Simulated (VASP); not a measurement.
# Si (P6_3/mmc) in VASP: dielectric tensor with r2SCAN

Aim: the dielectric tensor of Si with r2SCAN.

All numbers are computed with VASP 6.6.1; they aren't measurements. Logs are shortened: lines on timing, memory, paths and dates and some standing lists are left out, and cuts for length are marked.

### 1 The cell of the first run

Symmetry: P6_3/mmc, No. 194, hexagonal system. Conventional cell: a = 3.832 Å, b = 3.832 Å, c = 6.341 Å, α = 90.00°, β = 90.00°, γ = 120.00°. Si (site symmetry 3m) has 4 Si at 2.35 to 2.37 Å within 3.1 Å.

This isn't the form of Si at room conditions, which is diamond.

### 2 Dielectric tensor, r2SCAN

File INCAR:

```
ALGO     = Normal         # electronic algorithm
EDIFF    = 1E-8           # SCF threshold, eV
ENCUT    = 520            # plane-wave cutoff, eV
ISIF     = 2              # what is computed and relaxed
ISMEAR   = 0              # smearing method
LASPH    = True           # aspherical terms in the spheres
LCALCEPS = True         
LCHARG   = False          # write CHGCAR
LMIXTAU  = True         
LREAL    = False          # projectors in reciprocal space
LWAVE    = False          # write WAVECAR
METAGGA  = R2SCAN         # meta-GGA
NELM     = 100            # most SCF steps
PREC     = Accurate       # precision mode
SIGMA    = 0.01           # smearing width, eV
```

File KPOINTS:

```
k-points
0
Gamma
  6 6 4
```

File POSCAR:

```
Si
1.0
    3.8321296558      0.0000000000      0.0000000000
   -1.9160648279      3.3187216325      0.0000000000
    0.0000000000      0.0000000000      6.3412164343
Si
4
Direct
    0.3333333333      0.6666666667      0.0005609359
    0.6666666667      0.3333333333      0.5005609359
    0.3333333333      0.6666666667      0.3744390641
    0.6666666667      0.3333333333      0.8744390641
```

Potentials or basis: VASP PAW PBE potentials, release 64 (Si).

Command:

```console
$ cat potpaw_PBE.64/Si/POTCAR > POTCAR
$ mpirun -np 1 vasp_std > vasp.out
```

OUTCAR:

```text
EDIFF = 1E-8
   ENCUT = 520
   ISIF = 2
   ISMEAR = 0
   LASPH = True
   LREAL = False
   METAGGA = R2SCAN
   NELM = 100
   PREC = Accurate

 ion  position               nearest neighbor table
   1  0.333  0.667  0.001-   4 2.35   4 2.35   4 2.35   3 2.37
   2  0.667  0.333  0.501-   3 2.35   3 2.35   3 2.35   4 2.37
   3  0.333  0.667  0.374-   2 2.35   2 2.35   2 2.35   1 2.37
   4  0.667  0.333  0.874-   1 2.35   1 2.35   1 2.35   2 2.37

  LATTYP: Found a hexagonal cell.
 ALAT       =     3.8321296558
 C/A-ratio  =     1.6547499703

  Lattice vectors:

 A1 = (   3.8321296558,   0.0000000000,   0.0000000000)
 A2 = (  -1.9160648279,   3.3187216325,   0.0000000000)
 A3 = (   0.0000000000,   0.0000000000,   6.3412164343)

Analysis of symmetry for initial positions (statically):
=====================================================================
 Subroutine PRICEL returns:
 Original cell was already a primitive cell.

 Routine SETGRP: Setting up the symmetry group for a
 hexagonal supercell.

 Subroutine GETGRP returns: Found 24 space group operations
 (whereof  6 operations were pure point group operations)
 out of a pool of 24 trial point group operations.

The static configuration has the point symmetry C_3v.
 The point group associated with its full space group is D_6h.

Analysis of symmetry for dynamics (positions and initial velocities):
=====================================================================
 Subroutine PRICEL returns:
 Original cell was already a primitive cell.

 Routine SETGRP: Setting up the symmetry group for a
 hexagonal supercell.

 Subroutine GETGRP returns: Found 24 space group operations
 (whereof  6 operations were pure point group operations)
 out of a pool of 24 trial point group operations.

The dynamic configuration has the point symmetry C_3v.
 The point group associated with its full space group is D_6h.

 Subroutine INISYM returns: Found 24 space group operations
 (whereof  6 operations are pure point group operations),
 and found     1 'primitive' translations

----------------------------------------------------------------------------------------

                                     Primitive cell

  volume of cell :      80.6461

  direct lattice vectors                    reciprocal lattice vectors
     3.832129656  0.000000000  0.000000000     0.260951505  0.150660422  0.000000000
    -1.916064828  3.318721632  0.000000000     0.000000000  0.301320843  0.000000000
     0.000000000  0.000000000  6.341216434     0.000000000  0.000000000  0.157698450

  length of vectors
     3.832129656  3.832129656  6.341216434     0.301320843  0.301320843  0.157698450

  position of ions in fractional coordinates (direct lattice)
     0.333333333  0.666666667  0.000560936
     0.666666667  0.333333333  0.500560936
     0.333333333  0.666666667  0.374439064
     0.666666667  0.333333333  0.874439064

  ion indices of the primitive-cell ions
   primitive index   ion index
                 1           1
                 2           2
                 3           3
                 4           4

----------------------------------------------------------------------------------------

 KPOINTS: k-points

Automatic generation of k-mesh.
 Grid dimensions read from file:
 generate k-points for:    6    6    4

 Generating k-lattice:

  Cartesian coordinates                     Fractional coordinates (reciprocal lattice)
     0.043491917  0.025110070  0.000000000     0.166666667 -0.000000000  0.000000000
     0.000000000  0.050220141  0.000000000     0.000000000  0.166666667  0.000000000
     0.000000000  0.000000000  0.039424612     0.000000000  0.000000000  0.250000000

  Length of vectors
     0.050220141  0.050220141  0.039424612

  Shift w.r.t. Gamma in fractional coordinates (k-lattice)
     0.000000000  0.000000000  0.000000000

 Subroutine IBZKPT returns following result:
 ===========================================

 Found     21 irreducible k-points:

 Following reciprocal coordinates:
            Coordinates               Weight
  0.000000  0.000000  0.000000      1.000000
  0.166667 -0.000000  0.000000      6.000000
  0.333333 -0.000000  0.000000      6.000000
  0.500000 -0.000000  0.000000      3.000000
  0.166667  0.166667  0.000000      6.000000
  0.333333  0.166667  0.000000     12.000000
[... 13 lines left out ...]
  0.333333  0.166667  0.500000     12.000000
  0.333333  0.333333  0.500000      2.000000
   k-points           NKPTS =     21   k-points in BZ     NKDIM =     21   number of bands    NBANDS=     12
   number of dos      NEDOS =    301   number of ions     NIONS =      4
   total plane-waves  NPLWV =  43200
   dimension x,y,z NGX =    30 NGY =   30 NGZ =   48
   dimension x,y,z NGXF=    60 NGYF=   60 NGZF=   96
   ions per type =               4
   NGX,Y,Z   is equivalent  to a cutoff of  13.01, 13.01, 12.58 a.u.
   NGXF,Y,Z  is equivalent  to a cutoff of  26.03, 26.03, 25.17 a.u.
 SYSTEM =  unknown system
   PREC   = accura    normal or accurate (medium, high low for compatibility)
   ISTART =      0    job   : 0-new  1-cont  2-samecut
   ICHARG =      2    charge: 1-file 2-atom 10-const
   ISPIN  =      1    spin polarized calculation?
   LNONCOLLINEAR =      F non collinear calculations
   LSORBIT =      F    spin-orbit coupling
   LASPH  =      T    aspherical Exc in radial PAW
   ENCUT  =  520.0 eV  38.22 Ry    6.18 a.u.   7.13  7.13 11.79*2*pi/ulx,y,z
   NELM   =    100;   NELMIN=  2; NELMDL= -5     # of ELM steps
   EDIFF  = 0.1E-07   stopping-criterion for ELM
   LREAL  =      F    real-space projection
   EDIFFG = 0.1E-06   stopping-criterion for IOM
   NSW    =      0    number of steps for IOM
   IBRION =     -1    ionic relax: 0-MD 1-quasi-New 2-CG
   NFREE  =      0    steps in history (QN), initial steepest desc. (CG)
   ISIF   =      2    stress and relaxation
   ISYM   =      2    0-nonsym 1-usesym 2-fastsym
   POTIM  = 0.5000    time-step for ionic-motion
   TEBEG  =    0.0;   TEEND  =   0.0 temperature during run
   PSTRESS=    0.0 pullay stress
   NELECT =      16.0000    total number of electrons
   NUPDOWN=      -1.0000    fix difference up-down
   EMIN   =  10.00;   EMAX   =-10.00  energy-range for DOS
   EFERMI =   0.00;   METHOD = LEGACY
   ISMEAR =     0;   SIGMA  =   0.01  broadening in eV -4-tet -1-fermi 0-gaus
   EFERMI_NEDOS =   21; number of points for ismear=-14 and -15
   IALGO  =     38    algorithm
   IMIX   =      4    mixing-type and parameters
     AMIX     =   0.40;   BMIX     =  1.00
     AMIX_MAG =   1.60;   BMIX_MAG =  1.00
  volume/ion in A,a.u.               =      20.16       136.06
  Fermi-wavevector in a.u.,A,eV,Ry     =   0.954817  1.804343 12.404107  0.911676
  Thomas-Fermi vector in A             =   2.083599
   LORBIT       =      0    0 simple, 1 ext, 2 COOP (PROOUT), +10 PAW based schemes
   METAGGA = R2SCAN    functional components
   LHFCALC =     F    Hartree Fock is set to
   AEXX    =    0.0000 exact exchange contribution
   IVDW    =     0    specifies the selected vdW correction
   LEPSILON=     F    determine dielectric tensor
   LRPA    =     F    only Hartree local field effects (RPA)
   LRPA       =     F
 non-spin polarized calculation
 Gauss-broadening in eV      SIGMA  =   0.01
  energy-cutoff  :      520.00
  volume of cell :       80.65
 maximum number of plane-waves:      2208
 NGX is ok and might be reduce to    30
   NGX = 15   NGY = 15   NGZ = 23

 Total electronic dipole moment: p[elc]=(    -0.00007     0.04445     0.00000 ) |e| Angst

 Total electronic dipole moment: p[elc]=(     0.00000     0.00000     0.00000 ) |e| Angst

 number of electron      16.0000000 magnetization

 Free energy of the ion-electron system (eV)
  ---------------------------------------------------
  ext. energy  EPLUGINS =         0.00000000
  ---------------------------------------------------
  free energy    TOTEN  =       -35.02533430 eV

  energy without entropy =      -35.02533430  energy(sigma->0) =      -35.02533430

 E-fermi :   5.9821     XC(G=0):  -9.8211

 val. band max:        5.9406137995   @ k =   0.0000   0.0000   0.0000
 cond. band min:   10000.0000000000   @ k =   0.0000   0.0000   0.0000
 fundamental gap:   9994.0593862005
 Fermi energy:         5.9820853219

 k-point     1 :       0.0000    0.0000    0.0000
  band No.  band energies     occupation
      1      -6.8199      2.00000
      2      -4.4284      2.00000
      3      -1.5809      2.00000
      4       4.3371      2.00000
      5       4.3371      2.00000
      6       5.5638      2.00000
      7       5.9406      2.00000
      8       5.9406      2.00000
      9   10000.0000      0.00000
     10   10000.0000      0.00000
     11   10000.0000      0.00000
     12   10000.0000      0.00000

 k-point     2 :       0.1667   -0.0000    0.0000
  band No.  band energies     occupation
      1      -6.4817      2.00000
      2      -4.0815      2.00000
      3      -1.4284      2.00000
      4       2.4252      2.00000
      5       3.7644      2.00000
      6       4.0501      2.00000
      7       5.0670      2.00000
      8       5.4124      2.00000
      9   10000.0000      0.00000
     10   10000.0000      0.00000
     11   10000.0000      0.00000
     12   10000.0000      0.00000
[... 301 lines left out ...]
 k-point    23 :      -0.3333    0.3333    0.0000
  band No.  band energies     occupation
      1      -5.5168      2.00000
      2      -3.0824      2.00000
      3      -1.7237      2.00000
      4       0.8354      2.00000
      5       1.3815      2.00000
      6       3.0088      2.00000
      7       3.7951      2.00000
      8       4.6921      2.00000
      9   10000.0000      0.00000
     10   10000.0000      0.00000
     11   10000.0000      0.00000
     12   10000.0000      0.00000

 k-point    24 :      -0.5000    0.5000    0.0000
  band No.  band energies     occupation
      1      -4.5230      2.00000
      2      -2.8626      2.00000
      3      -2.0161      2.00000
      4      -0.2853      2.00000
      5       1.0776      2.00000
      6       2.7215      2.00000
      7       2.8425      2.00000
      8       4.4147      2.00000
      9   10000.0000      0.00000
     10   10000.0000      0.00000
     11   10000.0000      0.00000
     12   10000.0000      0.00000

 [... further k-points ...]

------------------------ aborting loop because EDIFF is reached ----------------------------------------

            Ionic dipole moment: p[ion]=(     0.00000     0.00000    -6.34122 ) |e| Angst

 Total electronic dipole moment: p[elc]=(    -0.00000    -0.00000     0.04968 ) |e| Angst

 MACROSCOPIC STATIC DIELECTRIC TENSOR (including local field effects)
 ------------------------------------------------------
          10.982564     0.000000    -0.000000
          -0.000000    10.982564     0.000000
           0.000000     0.000000    12.147512
 ------------------------------------------------------

 PIEZOELECTRIC TENSOR (including local field effects) (e Angst)
          XX          YY          ZZ          XY          YZ          ZX
  --------------------------------------------------------------------------------
  x     0.00000     0.00000     0.00000     0.00000     0.00000     0.00000
  y     0.00000     0.00000     0.00000     0.00000     0.00000     0.00000
  z     0.00000     0.00000     0.00000     0.00000     0.00000     0.00000

 PIEZOELECTRIC TENSOR (including local field effects) (C/m^2)
          XX          YY          ZZ          XY          YZ          ZX
  --------------------------------------------------------------------------------
  x     0.00000     0.00000     0.00000     0.00000     0.00000     0.00000
  y     0.00000     0.00000     0.00000     0.00000     0.00000     0.00000
  z     0.00000     0.00000     0.00000     0.00000     0.00000     0.00000

 BORN EFFECTIVE CHARGES (including local field effects) (in |e|, cummulative output)
 ---------------------------------------------------------------------------------
 ion    1
    1     0.00000     0.00000     0.00000
    2     0.00000    -0.00000     0.00000
    3     0.00000    -0.00000     0.00000
 ion    2
    1    -0.00000    -0.00000     0.00000
    2     0.00000     0.00000    -0.00000
    3     0.00000     0.00000    -0.00000
 ion    3
    1    -0.00000     0.00000     0.00000
    2     0.00000    -0.00000    -0.00000
    3     0.00000     0.00000    -0.00000
 ion    4
    1    -0.00000     0.00000     0.00000
    2     0.00000     0.00000     0.00000
    3     0.00000    -0.00000     0.00000

  FORCE on cell =-STRESS in cart. coord.  units (eV):
  Direction    XX          YY          ZZ          XY          YZ          ZX
  --------------------------------------------------------------------------------------
  -------------------------------------------------------------------------------------
  Total       -0.0475654     -0.0475654     -0.1668250      0.0000000     -0.0000000      0.0000000
  in kB       -0.9449699     -0.9449699     -3.3142726      0.0000000     -0.0000000      0.0000000
  external PRESSURE =      -1.7347374 kB  Pullay stress =       0.0000000 kB

 VOLUME and BASIS-vectors are now :
 -----------------------------------------------------------------------------
  energy-cutoff  :      520.00
  volume of cell :       80.65
      direct lattice vectors                 reciprocal lattice vectors
     3.832129656  0.000000000  0.000000000     0.260951505  0.150660422  0.000000000
    -1.916064828  3.318721632  0.000000000     0.000000000  0.301320843  0.000000000
     0.000000000  0.000000000  6.341216434     0.000000000  0.000000000  0.157698450

 POSITION                                       TOTAL-FORCE (eV/Angst)
 -----------------------------------------------------------------------------------
     -0.00000      2.21248      0.00356         0.000000     -0.000000     -0.009316
      1.91606      1.10624      3.17417        -0.000000      0.000000     -0.009316
     -0.00000      2.21248      2.37440         0.000000     -0.000000      0.009316
      1.91606      1.10624      5.54501        -0.000000      0.000000      0.009316
 -----------------------------------------------------------------------------------
    total drift:                               -0.000000      0.000000     -0.000000

  FREE ENERGIE OF THE ION-ELECTRON SYSTEM (eV)
  ---------------------------------------------------
  free  energy   TOTEN  =       -35.0253342977 eV

  energy  without entropy=      -35.0253342977  energy(sigma->0) =      -35.02533430
```

Run time: 19 min. Hardware: 1 thread of Intel Xeon 6975P-C (Granite Rapids), shared host; peak memory 0.38 GiB.

Results:

- Band gap on the k mesh: 0.62 eV (least direct gap 1.38 eV)
- Electronic dielectric tensor (diagonal): 10.98, 10.98, 12.15
- Born charges (mean of the diagonal): Si +0.00 e

Levels at points of the mesh, in eV from the valence-band top:
| k point | band 5 | band 6 | band 7 | band 8 | band 9 | band 10 | band 11 | band 12 |
| --- | --- | --- | --- | --- | --- | --- | --- | --- |
| (0.00, 0.00, 0.00) | -1.60 | -0.38 | 0.00 | 0.00 | 1.38 | 2.17 | 2.17 | 2.55 |
| (0.50, 0.00, 0.00) | -4.86 | -3.22 | -3.10 | -1.53 | 0.62 | 2.65 | 3.23 | 3.35 |
| (0.00, 0.00, 0.50) | -0.98 | -0.98 | -0.98 | -0.98 | 2.15 | 2.15 | 3.21 | 3.21 |
| (0.50, 0.00, 0.50) | -2.58 | -2.58 | -2.55 | -2.55 | 1.15 | 1.15 | 1.90 | 1.90 |

Electronic dielectric tensor:
```
10.98  0.00  0.00
 0.00 10.98  0.00
 0.00  0.00 12.15
```

Born effective charge tensors (e):
atom 1, Si
```
0.00 0.00 0.00
0.00 0.00 0.00
0.00 0.00 0.00
```
atom 2, Si
```
0.00 0.00 0.00
0.00 0.00 0.00
0.00 0.00 0.00
```
atom 3, Si
```
0.00 0.00 0.00
0.00 0.00 0.00
0.00 0.00 0.00
```
atom 4, Si
```
0.00 0.00 0.00
0.00 0.00 0.00
0.00 0.00 0.00
```

Dipole moments of the cell (e·Å, modulo the quantum; the electronic one includes what the last applied field induces): ionic 0.000, 0.000, -6.341; electronic 0.000, 0.000, 0.050

Caveat: the gap is small at this level, so the dielectric constant is sensitive to it; the PAW data sets were made with another functional, which shifts forces and pressure a little. A k mesh can miss the band edges.

Where the log of VASP gives a gap of about 10000 eV, its empty bands hold a placeholder energy. The results here don't use that gap.

A field or a displacement lowers the symmetry, so a later listing in VASP's log can have more k points than the NKPTS at its start.

Refining the calculation:

There is a warning in the output of the VASP run above:

```
One or more components of EFIELD_PEAD are too large for comfort. In
all probability, you are too near to the onset of Zener tunneling.
Possible SOLUTIONS:
) Choose a smaller electric field.
) Use a less dense grid of k-points.
```

The finite field is too strong for this gap and k mesh. Near the onset of Zener tunnelling the polarised state is no longer stable, and the response needn't be linear. A weaker field also needs a tight EDIFF, as the signal shrinks with it.

The run was repeated with this line in the INCAR, and nothing else changed:

```
EFIELD_PEAD = 0.002 0.002 0.002
```

The warning no longer appears.

|  | first run | second run |
| --- | --- | --- |
| electronic dielectric constant, mean of the diagonal | 11.37 | 11.50 |

With the change the dielectric constant rises by 0.13 (1.1 %). The weaker field's signal is nearer the noise of the electronic convergence, so the difference is a guide to the uncertainty rather than a correction.

Both runs used VASP 6.6.1, the later one in a build with local bug fixes that don't change this comparison. The second took 13 min on one core of an Intel Xeon Platinum 8259CL, on a shared host.
